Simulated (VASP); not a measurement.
# BiB in VASP: a series of runs

Runs on BiB. Level: PBEsol. Tasks: single point, relaxation of cell and atoms.

Everything below comes from runs of VASP 6.6.1. Logs are shortened: lines on timing, memory, paths and dates and some standing lists are left out, and cuts for length are marked.

### Step 1. The cell of the first run

The cell holds a slab with vacuum, 4 atoms: a = 3.596 Å, b = 3.596 Å, c = 31.336 Å, α = 90.00°, β = 90.00°, γ = 120.00°.

### Step 2. Single point, PBEsol

INCAR reads:

```
SYSTEM = BiB
ALGO     = Normal         ! electronic algorithm
DIPOL    = 0.5 0.5 0.351
EDIFF    = 1E-6           ! SCF threshold, eV
ENCUT    = 520            ! plane-wave cutoff, eV
GGA      = PS             ! functional
IDIPOL   = 3            
ISIF     = 2              ! what is computed and relaxed
ISMEAR   = -1             ! smearing method
LASPH    = .TRUE.         ! aspherical terms in the spheres
LCHARG   = .TRUE.         ! write CHGCAR
LDIPOL   = .TRUE.       
LELF     = .TRUE.         ! ELF
LREAL    = .FALSE.        ! projectors in reciprocal space
LVACPOTAV= .TRUE.       
LVHAR    = .TRUE.       
LWAVE    = .FALSE.        ! write WAVECAR
NBANDS   = 26             ! bands
NELM     = 100            ! most SCF steps
PREC     = Accurate       ! precision mode
SIGMA    = 0.05           ! smearing width, eV
```

KPOINTS reads:

```
k-points
0
G
  12 12 1
  0 0 0
```

POSCAR reads:

```
BiB
1.0
    3.5963580771      0.0000000000      0.0000000000
   -1.7981790386      3.1145374559      0.0000000000
    0.0000000000      0.0000000000     31.3359999968
B Bi
2 2
Direct
    0.3333333333      0.6666666667      0.3762254037
    0.3333333333      0.6666666667      0.3258425055
    0.6666666667      0.3333333333      0.4166322252
    0.6666666667      0.3333333333      0.2854356839
```

Potentials or basis: VASP PAW PBE potentials, release 64 (B, Bi_d).

Launch:

```
> cat potpaw_PBE.64/B/POTCAR potpaw_PBE.64/Bi_d/POTCAR > POTCAR
> mpirun -np 1 vasp_std > vasp.out
```

OUTCAR:

```text
SYSTEM = BiB
   EDIFF = 1E-6
   ENCUT = 520
   GGA = PS
   ISIF = 2
   ISMEAR = -1
   LASPH = .TRUE.
   LREAL = .FALSE.
   NELM = 100
   PREC = Accurate

 ion  position               nearest neighbor table
   1  0.333  0.667  0.376-   2 1.58   3 2.43   3 2.43   3 2.43
   2  0.333  0.667  0.326-   1 1.58   4 2.43   4 2.43   4 2.43
   3  0.667  0.333  0.417-   1 2.43   1 2.43   1 2.43
   4  0.667  0.333  0.285-   2 2.43   2 2.43   2 2.43

  LATTYP: Found a hexagonal cell.
 ALAT       =     3.5963580771
 C/A-ratio  =     8.7132591708

  Lattice vectors:

 A1 = (   3.5963580771,   0.0000000000,   0.0000000000)
 A2 = (  -1.7981790386,   3.1145374559,   0.0000000000)
 A3 = (   0.0000000000,   0.0000000000,  31.3359999968)

Analysis of symmetry for initial positions (statically):
=====================================================================
 Subroutine PRICEL returns:
 Original cell was already a primitive cell.

 Routine SETGRP: Setting up the symmetry group for a
 hexagonal supercell.

 Subroutine GETGRP returns: Found 12 space group operations
 (whereof  6 operations were pure point group operations)
 out of a pool of 24 trial point group operations.

The static configuration has the point symmetry C_3v.
 The point group associated with its full space group is D_3h.

Analysis of symmetry for dynamics (positions and initial velocities):
=====================================================================
 Subroutine PRICEL returns:
 Original cell was already a primitive cell.

 Routine SETGRP: Setting up the symmetry group for a
 hexagonal supercell.

 Subroutine GETGRP returns: Found 12 space group operations
 (whereof  6 operations were pure point group operations)
 out of a pool of 24 trial point group operations.

The dynamic configuration has the point symmetry C_3v.
 The point group associated with its full space group is D_3h.

 Subroutine INISYM returns: Found 12 space group operations
 (whereof  6 operations are pure point group operations),
 and found     1 'primitive' translations

----------------------------------------------------------------------------------------

                                     Primitive cell

  volume of cell :     350.9943

[... 79 lines left out ...]
   ICHARG =      2    charge: 1-file 2-atom 10-const
   ISPIN  =      1    spin polarized calculation?
   LNONCOLLINEAR =      F non collinear calculations
   LSORBIT =      F    spin-orbit coupling
   LASPH  =      T    aspherical Exc in radial PAW
   ENCUT  =  520.0 eV  38.22 Ry    6.18 a.u.   6.69  6.69 58.26*2*pi/ulx,y,z
   NELM   =    100;   NELMIN=  2; NELMDL= -5     # of ELM steps
   EDIFF  = 0.1E-05   stopping-criterion for ELM
   LREAL  =      F    real-space projection
[... 7 lines left out ...]
   TEBEG  =    0.0;   TEEND  =   0.0 temperature during run
   PSTRESS=    0.0 pullay stress
   NELECT =      36.0000    total number of electrons
   NUPDOWN=      -1.0000    fix difference up-down
   EMIN   =  10.00;   EMAX   =-10.00  energy-range for DOS
   EFERMI =   0.00;   METHOD = LEGACY
   ISMEAR =    -1;   SIGMA  =   0.05  broadening in eV -4-tet -1-fermi 0-gaus
   EFERMI_NEDOS =   21; number of points for ismear=-14 and -15
   IALGO  =     38    algorithm
   IMIX   =      4    mixing-type and parameters
     AMIX     =   0.40;   BMIX     =  1.00
     AMIX_MAG =   1.60;   BMIX_MAG =  1.00
  volume/ion in A,a.u.               =      87.75       592.16
  Fermi-wavevector in a.u.,A,eV,Ry     =   0.766318  1.448131  7.989928  0.587243
  Thomas-Fermi vector in A             =   1.866631
   LORBIT       =      0    0 simple, 1 ext, 2 COOP (PROOUT), +10 PAW based schemes
   GGA     = PS    functional components
   LHFCALC =     F    Hartree Fock is set to
   AEXX    =    0.0000 exact exchange contribution
   IVDW    =     0    specifies the selected vdW correction
   LEPSILON=     F    determine dielectric tensor
   LRPA    =     F    only Hartree local field effects (RPA)
 non-spin polarized calculation
  energy-cutoff  :      520.00
  volume of cell :      350.99
 maximum number of plane-waves:      9523
 NGX is ok and might be reduce to    28
   NGX = 13   NGY = 13   NGZ =117

 dipolmoment           0.000000      0.000000     -0.000010 electrons x Angstroem

 number of electron      35.9999997 magnetization

 dipolmoment           0.000000      0.000000      0.000006 electrons x Angstroem

 Free energy of the ion-electron system (eV)
  ---------------------------------------------------
  ext. energy  EPLUGINS =         0.00000000
  ---------------------------------------------------
  free energy    TOTEN  =       -19.30394894 eV

  energy without entropy =      -19.27794932  energy(sigma->0) =      -19.29094913

 E-fermi :  -2.2013     XC(G=0):  -2.8531

 val. band max:       -2.2095275028   @ k =   0.2500   0.2500   0.0000
 cond. band min:      -2.1864828098   @ k =   0.1667   0.1667   0.0000
 fundamental gap:      0.0230446929
 Fermi energy:        -2.2013181626

 k-point     1 :       0.0000    0.0000    0.0000
  band No.  band energies     occupation
      1     -24.4694      2.00000
      2     -24.4694      2.00000
      3     -24.4682      2.00000
      4     -24.4682      2.00000
      5     -24.3939      2.00000
      6     -24.3806      2.00000
[... 540 lines left out ...]
     25       5.9975      0.00000
     26       6.0949      0.00000

------------------------ aborting loop because EDIFF is reached ----------------------------------------

  FORCE on cell =-STRESS in cart. coord.  units (eV):
  Direction    XX          YY          ZZ          XY          YZ          ZX
  --------------------------------------------------------------------------------------
  -------------------------------------------------------------------------------------
  Total       -0.0300599     -0.0300599      0.0422641      0.0000000      0.0000000      0.0000000
  in kB       -0.1372138     -0.1372138      0.1929220      0.0000000      0.0000000      0.0000000
  external PRESSURE =      -0.0271685 kB  Pullay stress =       0.0000000 kB

 VOLUME and BASIS-vectors are now :
 -----------------------------------------------------------------------------
  energy-cutoff  :      520.00
  volume of cell :      350.99
      direct lattice vectors                 reciprocal lattice vectors
     3.596358077  0.000000000  0.000000000     0.278059075  0.160537482  0.000000000
    -1.798179039  3.114537456  0.000000000     0.000000000  0.321074964  0.000000000
     0.000000000  0.000000000 31.335999997     0.000000000  0.000000000  0.031912178

 POSITION                                       TOTAL-FORCE (eV/Angst)
 -----------------------------------------------------------------------------------
     -0.00000      2.07636     11.78940         0.000000      0.000000      0.022962
     -0.00000      2.07636     10.21060         0.000000      0.000000     -0.022962
      1.79818      1.03818     13.05559         0.000000     -0.000000      0.013222
      1.79818      1.03818      8.94441        -0.000000     -0.000000     -0.013222
 -----------------------------------------------------------------------------------
    total drift:                               -0.000000      0.000000      0.000120

  FREE ENERGIE OF THE ION-ELECTRON SYSTEM (eV)
  ---------------------------------------------------
  free  energy   TOTEN  =       -19.3039489438 eV

  energy  without entropy=      -19.2779493169  energy(sigma->0) =      -19.29094913

 vacuum level on the upper side and lower side of the slab         2.530         2.530
```

stdout:

```text
POSCAR found type information on POSCAR B Bi
 POSCAR found :  2 types and       4 ions
 scaLAPACK will be used
 -----------------------------------------------------------------------------
[... 23 lines left out ...]
|     Did not find any points to average over, which means that no vacuum     |
|     field-free region was found. Please increase the size of  your cell     |
|     in the dimension of the dipole correction to obtain accurate            |
|     workfunction values.                                                    |
|                                                                             |
 -----------------------------------------------------------------------------
```

Wall time 3.7 min (1 thread of Intel Xeon Platinum 8559C (Emerald Rapids), shared host); peak memory 0.52 GiB.

What came out:

```
Free energy            : -19.3039 eV
Largest force          : 0.023 eV/Å
Band gap on the k mesh : zero (bands 18 and 19 overlap by 3.26 eV)
```

Forces in eV/Å, atoms in the order of the input:
```
B    0.000  0.000  0.023
B    0.000  0.000 -0.023
Bi   0.000  0.000  0.013
Bi   0.000  0.000 -0.013
```

Caveat: the PAW data sets were made with another functional, which shifts forces and pressure a little; spin-orbit coupling is left out, which moves the levels of the heavy elements.

### Step 3. Relaxation of cell and atoms, PBEsol

This run uses another cell than the first one.

INCAR reads:

```
ALGO = Normal
DIPOL = 0.5 0.5 0.500
EDIFF = 1E-6
EDIFFG = -0.01
ENCUT = 600
GGA = PS
IBRION = 2
IDIPOL = 3
ISIF = 3
ISMEAR = -1
LASPH = T
LCHARG = F
LDIPOL = T
LREAL = F
LWAVE = F
NELM = 100
NSW = 80
PREC = Accurate
SIGMA = 0.05
```

KPOINTS reads:

```
k-points
0
Gamma
  12 12 1
```

POSCAR reads:

```
BiB
1.0
    3.5960000000      0.0000000000      0.0000000000
   -1.7980000000      3.1142273520      0.0000000000
    0.0000000000      0.0000000000     22.0000000000
B Bi
2 2
Direct
    0.3333333333      0.6666666667      0.5381818182
    0.3333333333      0.6666666667      0.4618181818
    0.6666666667      0.3333333333      0.5856363636
    0.6666666667      0.3333333333      0.4143636364
```

Potentials or basis: VASP PAW PBE potentials, release 64 (B, Bi_d).

Launch:

```
> cat potpaw_PBE.64/B/POTCAR potpaw_PBE.64/Bi_d/POTCAR > POTCAR
> mpirun -np 1 vasp_std > vasp.out
```

Wall time 48 min (1 thread of Intel Xeon Platinum 8559C (Emerald Rapids), shared host); peak memory 0.51 GiB.

Results (log left out):

```
Free energy                           : -19.3062 eV
Relaxed cell                          : a = 3.554 Å, b = 3.554 Å, c = 23.167 Å, α = 90.00°, β = 90.00°, γ = 120.00°
Space group after relaxing (to 0.1 Å) : P-6m2 (No. 187)
Energy gained by relaxing             : 62.2 meV/atom
Ionic steps                           : 49
Largest force after relaxing          : 0.003 eV/Å
Band gap on the k mesh                : zero (bands 18 and 19 overlap by 3.53 eV)
```

Forces on the atoms (eV/Å):
```
B    0.000  0.000  0.003
B    0.000  0.000 -0.003
Bi   0.000  0.000  0.003
Bi   0.000  0.000 -0.003
```

The path:
| step | energy change (eV) | largest force (eV/Å) | pressure (GPa) | volume (Å³) |
| --- | --- | --- | --- | --- |
| 1 | 0.0000 | 1.6106 | 1.61 | 246.37 |
| 3 | -0.2023 | 0.2945 | 0.19 | 259.87 |
| 5 | -0.2152 | 0.3787 | -0.30 | 263.87 |
| 7 | -0.2299 | 0.6343 | -0.23 | 262.16 |
| 9 | -0.2423 | 0.1229 | -0.08 | 259.86 |
| 11 | -0.2460 | 0.0787 | 0.13 | 256.80 |
| 13 | -0.2472 | 0.1133 | -0.02 | 257.57 |
| 15 | -0.2475 | 0.0043 | -0.04 | 257.64 |
| 17 | -0.2476 | 0.0216 | 0.00 | 257.17 |
| 19 | -0.2476 | 0.0226 | 0.02 | 256.81 |
| 21 | -0.2477 | 0.0319 | 0.00 | 257.00 |
| 23 | -0.2477 | 0.0170 | -0.01 | 257.05 |
| 25 | -0.2478 | 0.0140 | -0.03 | 256.92 |
| 27 | -0.2478 | 0.0855 | 0.06 | 255.37 |
| 29 | -0.2478 | 0.0514 | 0.04 | 256.07 |
| 31 | -0.2479 | 0.0390 | 0.01 | 256.17 |
| 33 | -0.2480 | 0.0209 | 0.02 | 255.62 |
| 35 | -0.2482 | 0.1278 | 0.06 | 253.42 |
| 37 | -0.2483 | 0.1041 | 0.05 | 253.88 |
| 39 | -0.2484 | 0.1070 | 0.05 | 253.34 |
| 41 | -0.2484 | 0.1080 | 0.06 | 253.02 |
| 43 | -0.2485 | 0.0970 | 0.05 | 253.13 |
| 45 | -0.2488 | 0.0118 | 0.04 | 253.30 |
| 47 | -0.2489 | 0.0148 | 0.02 | 253.32 |
| 49 | -0.2489 | 0.0031 | 0.01 | 253.47 |

Final structure:
```
B Bi
1.0
     3.55437    0.00000    0.00000
    -1.77719    3.07818    0.00000
     0.00000    0.00000   23.16702
B Bi
2 2
Direct
  0.33333 0.66667 0.53428
  0.33333 0.66667 0.46572
  0.66667 0.33333 0.59113
  0.66667 0.33333 0.40886
```

Levels at points of the mesh, in eV from the Fermi level:
```csv
k point,band 16,band 17,band 18,band 19,band 20,band 21
"(0.00, 0.00, 0.00)",0.55,0.55,2.99,2.99,3.60,3.75
"(0.50, 0.00, 0.00)",-1.96,-1.24,-0.28,0.46,2.54,3.00
```

Caveat: the PAW data sets were made with another functional, which shifts forces and pressure a little; spin-orbit coupling is left out, which moves the levels of the heavy elements.

The «fundamental gap» in VASP's log is the distance between the sampled levels on either side of the Fermi energy, which even a metal has on a finite mesh.

Refining the calculation:

A setting needs another look in one of the VASP runs behind these results (BiB, PBEsol, 12×12×1 mesh). ISIF = 3 relaxes the whole cell, including the vector across the vacuum. That length has no physical value to relax to, so the relaxed volume means nothing, and if the vacuum shrinks the periodic images begin to interact. Only the in-plane vectors should relax.

So the calculation was run again with this line in the INCAR, all else as before:

```
LATTICE_CONSTRAINTS = .TRUE. .TRUE. .FALSE.
```

|  | first run | second run |
| --- | --- | --- |
| length of the vector across the vacuum (Å) | 23.167 | 22.000 |
| relaxed length of the first cell vector (Å) | 3.554 | 3.554 |
| relaxed length of the second cell vector (Å) | 3.554 | 3.554 |

The first run's third vector and volume are artefacts of the relaxation. The in-plane vectors agree to 0.002 Å, so those stand.

Both runs used VASP 6.6.1, the later one in a build with local bug fixes that don't change this comparison. The second took 15 min on one core of an Intel Xeon 6975P-C, on a shared host.
